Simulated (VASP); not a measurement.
# Ba(110): what the settings do to the level below the vacuum, part 3 of 5

Aim: find which settings matter for a slab model of Ba(110), and what they cost.

VASP 6.6.1, plane waves and PAW; the level of theory is named at each step.

So far. Step 5 (Another mesh, mesh points along a 9, k-mesh 9×9×1): Against the base run its depth below the vacuum changes by -0.04 eV and the energy by -2.2 meV an atom.

### Step 8. Another vacuum, vacuum width 8

Level of this step: PBE; plane waves and PAW (Ba_sv) (VASP).

Contents of INCAR:

```
SYSTEM = Ba
PREC = Normal
ENCUT = 350
EDIFF = 1E-06
NELM = 120
ISMEAR = 1
SIGMA = 0.1
LREAL = .FALSE.
ALGO = Normal
GGA = PE
NBANDS = 43
LORBIT = 11
LWAVE = .FALSE.
LCHARG = .FALSE.
KPAR = 4
IDIPOL = 3
LDIPOL = .TRUE.
DIPOL = 0.5 0.5 0.5
LVHAR = .TRUE.
LVACPOTAV = .TRUE.
```

Contents of POSCAR:

```
Ba
1.0
    3.5496760416     -2.5100000000      0.0000000000
    3.5496760416      2.5100000000      0.0000000000
    0.0000000000      0.0000000000     29.2980562493
Ba
7
Direct
    0.0000000000      0.0000000000      0.1365278285
    0.5000000000      0.5000000000      0.2576852190
    0.0000000000      0.0000000000      0.3788426095
    0.5000000000      0.5000000000      0.5000000000
    0.0000000000      0.0000000000      0.6211573905
    0.5000000000      0.5000000000      0.7423147810
    0.0000000000      0.0000000000      0.8634721715
```

Contents of KPOINTS:

```
Automatic mesh
0
Gamma
6 6 1
0 0 0
```

The projector-augmented-wave data sets are Ba_sv (PBE family, release 64).

Launch:

```console
$ mpirun -np 4 vasp_std
```

What it wrote:

```text
[... set-up lines as in an earlier step ...]
 entering main loop
       N       E                     dE             d eps       ncg     rms          rms(c)
DAV:   1     0.546043347346E+03    0.54604E+03   -0.23094E+04  1190   0.961E+02
DAV:   2     0.414136435218E+02   -0.50463E+03   -0.49934E+03  1459   0.243E+02
DAV:   3    -0.103544846856E+02   -0.51768E+02   -0.51097E+02  1513   0.787E+01
DAV:   4    -0.135710586666E+02   -0.32166E+01   -0.31876E+01  1772   0.171E+01
[...]
DAV:  18    -0.126570783114E+02   -0.62119E-05   -0.95352E-06  1006   0.486E-03    0.104E-03
DAV:  19    -0.126570800566E+02   -0.17452E-05   -0.35909E-06  1060   0.282E-03    0.456E-04
DAV:  20    -0.126570801431E+02   -0.86443E-07   -0.23469E-07   926   0.898E-04
 [... a notice as in an earlier step ...]

 [... a notice as in an earlier step ...]

   1 F= -.12657080E+02 E0= -.12657387E+02  d E =0.919778E-03
 [... a notice as in an earlier step ...]

 [... a notice as in an earlier step ...]
```

Run time: 58 s. Hardware: 4 MPI ranks of AMD EPYC 7R43, shared host; peak memory 1 GiB.

OUTCAR, selected parts (step 8):

```text
  Total        0.3298483     -0.1076812     -0.1721479     -0.0000000      0.0000000      0.0000000
  in kB        1.0122635     -0.3304603     -0.5283006     -0.0000000      0.0000000      0.0000000
  external PRESSURE =       0.0511675 kB  Pullay stress =       0.0000000 kB

 POSITION                                       TOTAL-FORCE (eV/Angst)
 -----------------------------------------------------------------------------------
      0.00000      0.00000      4.00000         0.000000     -0.000000      0.032734
      3.54968      0.00000      7.54968        -0.000000     -0.000000     -0.077778
      0.00000      0.00000     11.09935        -0.000000     -0.000000      0.006509
      3.54968      0.00000     14.64903         0.000000      0.000000     -0.000000
      0.00000      0.00000     18.19870         0.000000     -0.000000     -0.006509
      3.54968      0.00000     21.74838        -0.000000     -0.000000      0.077778
      0.00000      0.00000     25.29806         0.000000     -0.000000     -0.032734
 -----------------------------------------------------------------------------------
    total drift:                                0.000000      0.000000      0.000000

  FREE ENERGIE OF THE ION-ELECTRON SYSTEM (eV)
  ---------------------------------------------------
  free  energy   TOTEN  =       -12.6570801431 eV

  energy  without entropy=      -12.6579999215  energy(sigma->0) =      -12.65738674

[... 1 part as in an earlier step ...]

[... 2 further parts left out ...]
[key lines of the parts left out:]
E-fermi :   1.0993
```

The program found no flat vacuum in this gap and printed no vacuum level, so no level below the vacuum can be given.

### Step 9. Another vacuum, vacuum width 24

INCAR is that of step 8.

Contents of POSCAR:

```
Ba
1.0
    3.5496760416     -2.5100000000      0.0000000000
    3.5496760416      2.5100000000      0.0000000000
    0.0000000000      0.0000000000     45.2980562493
Ba
7
Direct
    0.0000000000      0.0000000000      0.2649120292
    0.5000000000      0.5000000000      0.3432746861
    0.0000000000      0.0000000000      0.4216373431
    0.5000000000      0.5000000000      0.5000000000
    0.0000000000      0.0000000000      0.5783626569
    0.5000000000      0.5000000000      0.6567253139
    0.0000000000      0.0000000000      0.7350879708
```

KPOINTS is that of step 8.

Launch:

```console
$ mpirun -np 4 vasp_std
```

What it wrote:

```text
[... set-up lines as in an earlier step ...]
 entering main loop
       N       E                     dE             d eps       ncg     rms          rms(c)
DAV:   1     0.620070829498E+03    0.62007E+03   -0.22082E+04  1286   0.904E+02
DAV:   2     0.632036359432E+02   -0.55687E+03   -0.55160E+03  1572   0.242E+02
DAV:   3    -0.947669973129E+01   -0.72680E+02   -0.72103E+02  1485   0.898E+01
DAV:   4    -0.135584200677E+02   -0.40817E+01   -0.40398E+01  1756   0.191E+01
[...]
DAV:  23    -0.126462997117E+02   -0.13234E-04   -0.60267E-07   862   0.101E-03    0.260E-04
DAV:  24    -0.126463036926E+02   -0.39808E-05   -0.16126E-07   864   0.674E-04    0.172E-04
DAV:  25    -0.126463046582E+02   -0.96562E-06   -0.33136E-08   827   0.376E-04
 [... a notice as in an earlier step ...]

   1 F= -.12646305E+02 E0= -.12645393E+02  d E =-.273534E-02
```

Run time: 1.8 min. Hardware: 4 MPI ranks; peak memory 1.4 GiB.

OUTCAR, selected parts (step 9):

```text
  Total        0.2933468     -0.0997055     -0.1114381      0.0000000      0.0000000      0.0000000
  in kB        0.5822640     -0.1979054     -0.2211934      0.0000000      0.0000000      0.0000000
  external PRESSURE =       0.0543884 kB  Pullay stress =       0.0000000 kB

 POSITION                                       TOTAL-FORCE (eV/Angst)
 -----------------------------------------------------------------------------------
      0.00000      0.00000     12.00000         0.000000      0.000000      0.054598
      3.54968      0.00000     15.54968        -0.000000      0.000000     -0.076536
      0.00000      0.00000     19.09935         0.000000      0.000000      0.008430
      3.54968      0.00000     22.64903        -0.000000      0.000000      0.000000
      0.00000      0.00000     26.19870         0.000000      0.000000     -0.008430
      3.54968      0.00000     29.74838        -0.000000      0.000000      0.076536
      0.00000      0.00000     33.29806        -0.000000      0.000000     -0.054598
 -----------------------------------------------------------------------------------
    total drift:                                0.000000      0.000000      0.000000

  FREE ENERGIE OF THE ION-ELECTRON SYSTEM (eV)
  ---------------------------------------------------
  free  energy   TOTEN  =       -12.6463046582 eV

  energy  without entropy=      -12.6435693231  energy(sigma->0) =      -12.64539288

[... 1 part as in an earlier step ...]

[... 2 further parts left out ...]
[key lines of the parts left out:]
E-fermi :  -0.1353
```

Against the base run its depth below the vacuum changes by +0.00 eV and the energy by +0.0 meV an atom.

### Step 10. Side by side

Times are for 4 MPI ranks of AMD EPYC 7R43, shared host. The runs compared:

| no. | vacuum width | electronic cycles | free energy (TOTEN) (eV) | time | memory (GiB) |
| --- | --- | --- | --- | --- | --- |
| 1 | 5 | 15 | -12.94 | 39 s | 0.97 |
| 2 | 8 | 20 | -12.66 | 58 s | 1.0 |
| 3 | 24 | 25 | -12.65 | 1.8 min | 1.4 |

### Step 11. A lower cutoff, ENCUT 210

A lower cutoff is cheaper, and the test is whether a potential difference survives it better than the total energy.

Edit INCAR of step 9 so:

```diff
@@ -2,3 +2,3 @@
 PREC = Normal
-ENCUT = 350
+ENCUT = 210
 EDIFF = 1E-06
```

Contents of POSCAR:

```
Ba
1.0
    3.5496760416     -2.5100000000      0.0000000000
    3.5496760416      2.5100000000      0.0000000000
    0.0000000000      0.0000000000     39.2980562493
Ba
7
Direct
    0.0000000000      0.0000000000      0.2290189607
    0.5000000000      0.5000000000      0.3193459738
    0.0000000000      0.0000000000      0.4096729869
    0.5000000000      0.5000000000      0.5000000000
    0.0000000000      0.0000000000      0.5903270131
    0.5000000000      0.5000000000      0.6806540262
    0.0000000000      0.0000000000      0.7709810393
```

KPOINTS is that of step 9.

Launch:

```console
$ mpirun -np 4 vasp_std
```

What it wrote:

```text
[... set-up lines as in an earlier step ...]
 entering main loop
       N       E                     dE             d eps       ncg     rms          rms(c)
DAV:   1     0.436886275184E+03    0.43689E+03   -0.18971E+04  1414   0.632E+02
DAV:   2     0.389773419852E+02   -0.39791E+03   -0.39421E+03  1374   0.210E+02
DAV:   3    -0.107443541781E+02   -0.49722E+02   -0.49232E+02  1577   0.647E+01
DAV:   4    -0.136214309983E+02   -0.28771E+01   -0.28592E+01  1780   0.153E+01
[...]
DAV:  24    -0.126754855751E+02   -0.28063E-05   -0.10479E-07   853   0.570E-04    0.172E-04
DAV:  25    -0.126754870946E+02   -0.15194E-05   -0.10555E-07   835   0.564E-04    0.517E-05
DAV:  26    -0.126754872199E+02   -0.12539E-06   -0.17369E-08   859   0.231E-04
 [... a notice as in an earlier step ...]

   1 F= -.12675487E+02 E0= -.12674563E+02  d E =-.277204E-02
```

Run time: 44 s. Hardware: 4 MPI ranks; peak memory 0.78 GiB.

From OUTCAR (step 11):

```text
  Total        0.0669058     -0.3508965     -0.3337318     -0.0000000      0.0000000      0.0000000
  in kB        0.1530773     -0.8028346     -0.7635626     -0.0000000      0.0000000      0.0000000
  external PRESSURE =      -0.4711067 kB  Pullay stress =       0.0000000 kB

 POSITION                                       TOTAL-FORCE (eV/Angst)
 -----------------------------------------------------------------------------------
      0.00000      0.00000      9.00000         0.000000     -0.000000      0.050896
      3.54968      0.00000     12.54968         0.000000     -0.000000     -0.079340
      0.00000      0.00000     16.09935        -0.000000     -0.000000      0.011795
      3.54968      0.00000     19.64903         0.000000      0.000000      0.000000
      0.00000      0.00000     23.19870        -0.000000     -0.000000     -0.011795
      3.54968      0.00000     26.74838         0.000000     -0.000000      0.079340
      0.00000      0.00000     30.29806         0.000000     -0.000000     -0.050896
 -----------------------------------------------------------------------------------
    total drift:                                0.000000      0.000000      0.000000

  FREE ENERGIE OF THE ION-ELECTRON SYSTEM (eV)
  ---------------------------------------------------
  free  energy   TOTEN  =       -12.6754872199 eV

  energy  without entropy=      -12.6727151819  energy(sigma->0) =      -12.67456321

[... 1 part as in an earlier step ...]

[... 2 further parts left out ...]
[key lines of the parts left out:]
E-fermi :   0.2142
```

This step gave:

- electronic cycles: 26
- free energy (TOTEN): -12.68 eV
- energy at zero smearing: -12.67 eV
- Fermi energy: 0.2142 eV
- vacuum levels: 2.637, 2.637 eV
- work functions of the upper and lower face: 2.423, 2.423 eV
- highest filled level below the vacuum: 2.423 eV

Against the base run its depth below the vacuum changes by -0.00 eV and the energy by -4.2 meV an atom.

### Step 12. A lower cutoff, ENCUT 280

Edit INCAR of step 11 so:

```diff
@@ -2,3 +2,3 @@
 PREC = Normal
-ENCUT = 210
+ENCUT = 280
 EDIFF = 1E-06
```

POSCAR is that of step 11.

KPOINTS is that of step 11.

Launch:

```console
$ mpirun -np 4 vasp_std
```

What it wrote:

```text
[... set-up lines as in an earlier step ...]
 entering main loop
       N       E                     dE             d eps       ncg     rms          rms(c)
DAV:   1     0.545292458508E+03    0.54529E+03   -0.20555E+04  1286   0.782E+02
DAV:   2     0.511026889538E+02   -0.49419E+03   -0.48942E+03  1497   0.231E+02
DAV:   3    -0.100268550131E+02   -0.61130E+02   -0.60542E+02  1544   0.773E+01
DAV:   4    -0.135769801072E+02   -0.35501E+01   -0.35150E+01  1780   0.178E+01
[...]
DAV:  23    -0.126458886932E+02   -0.64818E-05   -0.24628E-07   883   0.919E-04    0.237E-04
DAV:  24    -0.126458912032E+02   -0.25100E-05   -0.16982E-07   875   0.679E-04    0.982E-05
DAV:  25    -0.126458914059E+02   -0.20272E-06   -0.30412E-08   867   0.283E-04
 [... a notice as in an earlier step ...]

   1 F= -.12645891E+02 E0= -.12644982E+02  d E =-.272816E-02
```

Elapsed: 63 s, on 4 MPI ranks; peak memory 1 GiB.

OUTCAR, selected parts (step 12):

```text
  Total        0.2211983     -0.1739625     -0.1719398      0.0000000      0.0000000      0.0000000
  in kB        0.5060913     -0.3980180     -0.3933901      0.0000000      0.0000000      0.0000000
  external PRESSURE =      -0.0951056 kB  Pullay stress =       0.0000000 kB

 POSITION                                       TOTAL-FORCE (eV/Angst)
 -----------------------------------------------------------------------------------
      0.00000      0.00000      9.00000        -0.000000      0.000000      0.052397
      3.54968      0.00000     12.54968         0.000000      0.000000     -0.077623
      0.00000      0.00000     16.09935         0.000000      0.000000      0.008941
      3.54968      0.00000     19.64903        -0.000000     -0.000000     -0.000000
      0.00000      0.00000     23.19870         0.000000      0.000000     -0.008941
      3.54968      0.00000     26.74838        -0.000000      0.000000      0.077623
      0.00000      0.00000     30.29806        -0.000000      0.000000     -0.052397
 -----------------------------------------------------------------------------------
    total drift:                               -0.000000     -0.000000     -0.000000

  FREE ENERGIE OF THE ION-ELECTRON SYSTEM (eV)
  ---------------------------------------------------
  free  energy   TOTEN  =       -12.6458914059 eV

  energy  without entropy=      -12.6431632420  energy(sigma->0) =      -12.64498202

[... 1 part as in an earlier step ...]

[... 2 further parts left out ...]
[key lines of the parts left out:]
E-fermi :   0.2145
```

This step gave:

* electronic cycles: 25
* free energy (TOTEN): -12.65 eV
* energy at zero smearing: -12.64 eV
* Fermi energy: 0.2145 eV
* vacuum levels: 2.638, 2.638 eV

Against the base run its depth below the vacuum changes by -0.00 eV and the energy by +0.1 meV an atom.

### Step 13. Another smearing width, SIGMA 0.02

The width trades sharpness at the Fermi level against the mesh needed.

Edit INCAR of step 12 so:

```diff
@@ -2,3 +2,3 @@
 PREC = Normal
-ENCUT = 280
+ENCUT = 350
 EDIFF = 1E-06
@@ -6,3 +6,3 @@
 ISMEAR = 1
-SIGMA = 0.1
+SIGMA = 0.02
 LREAL = .FALSE.
```

POSCAR is that of step 12.

KPOINTS is that of step 12.

Launch:

```console
$ mpirun -np 4 vasp_std
```

What it wrote:

```text
[... set-up lines as in an earlier step ...]
 entering main loop
       N       E                     dE             d eps       ncg     rms          rms(c)
DAV:   1     0.585890153061E+03    0.58589E+03   -0.22506E+04  1270   0.923E+02
DAV:   2     0.528848148760E+02   -0.53301E+03   -0.52782E+03  1540   0.242E+02
DAV:   3    -0.983047653444E+01   -0.62715E+02   -0.62097E+02  1518   0.850E+01
DAV:   4    -0.135728981653E+02   -0.37424E+01   -0.37077E+01  1796   0.183E+01
[...]
DAV:  23    -0.126449884754E+02   -0.98580E-05   -0.39037E-07   843   0.109E-03    0.210E-04
DAV:  24    -0.126449910206E+02   -0.25452E-05   -0.12389E-07   835   0.563E-04    0.115E-04
DAV:  25    -0.126449918996E+02   -0.87894E-06   -0.65382E-08   835   0.428E-04
 [... a notice as in an earlier step ...]

   1 F= -.12644992E+02 E0= -.12644687E+02  d E =-.914213E-03
```

It took 87 s on 4 MPI ranks; peak memory 1.3 GiB; 5.7 min of CPU time.

Parts of OUTCAR (step 13):

```text
  Total        0.3176343     -0.0860234     -0.0879491     -0.0000000      0.0000000      0.0000000
  in kB        0.7267323     -0.1968175     -0.2012233     -0.0000000      0.0000000      0.0000000
  external PRESSURE =       0.1095638 kB  Pullay stress =       0.0000000 kB

 POSITION                                       TOTAL-FORCE (eV/Angst)
 -----------------------------------------------------------------------------------
      0.00000      0.00000      9.00000        -0.000000      0.000000      0.054496
      3.54968      0.00000     12.54968         0.000000      0.000000     -0.082166
      0.00000      0.00000     16.09935        -0.000000      0.000000      0.010886
      3.54968      0.00000     19.64903        -0.000000     -0.000000      0.000000
      0.00000      0.00000     23.19870        -0.000000      0.000000     -0.010886
      3.54968      0.00000     26.74838         0.000000      0.000000      0.082166
      0.00000      0.00000     30.29806         0.000000      0.000000     -0.054496
 -----------------------------------------------------------------------------------
    total drift:                                0.000000      0.000000     -0.000000

  FREE ENERGIE OF THE ION-ELECTRON SYSTEM (eV)
  ---------------------------------------------------
  free  energy   TOTEN  =       -12.6449918996 eV

  energy  without entropy=      -12.6440776866  energy(sigma->0) =      -12.64468716

[... 2 parts as in an earlier step ...]

[... 1 further part left out ...]
[key lines of the parts left out:]
E-fermi :   0.2082
```

This step gave:

```yaml
free_energy_toten: -12.64 eV
fermi_energy: 0.2082 eV
vacuum_levels: 2.64, 2.64 eV
work_functions_of_the_upper_and_lower_face: 2.432, 2.432 eV
highest_filled_level_below_the_vacuum: 2.432 eV
```

Against the base run its depth below the vacuum changes by +0.01 eV and the energy by +0.1 meV an atom.

(Part 3 of 5 ends here.)

[Lines on the potential files, build, host, timing and source positions are cut from VASP's logs without a mark.]

[Logs are printed without paths, hosts, clocks, repeated set-up lines and the standing remarks that a program may print on its own settings, such as how far it seeks lower states.]

[Hosts, paths, dates, database ids (printed as entryN), source tags and the programs' standing remarks are cut or masked in the printed files.]

[Runs that stopped without an error message from VASP are left out.]

[In band tables of VASP the shares of atoms and orbitals are scaled to a sum of 1 inside the atoms' spheres.]
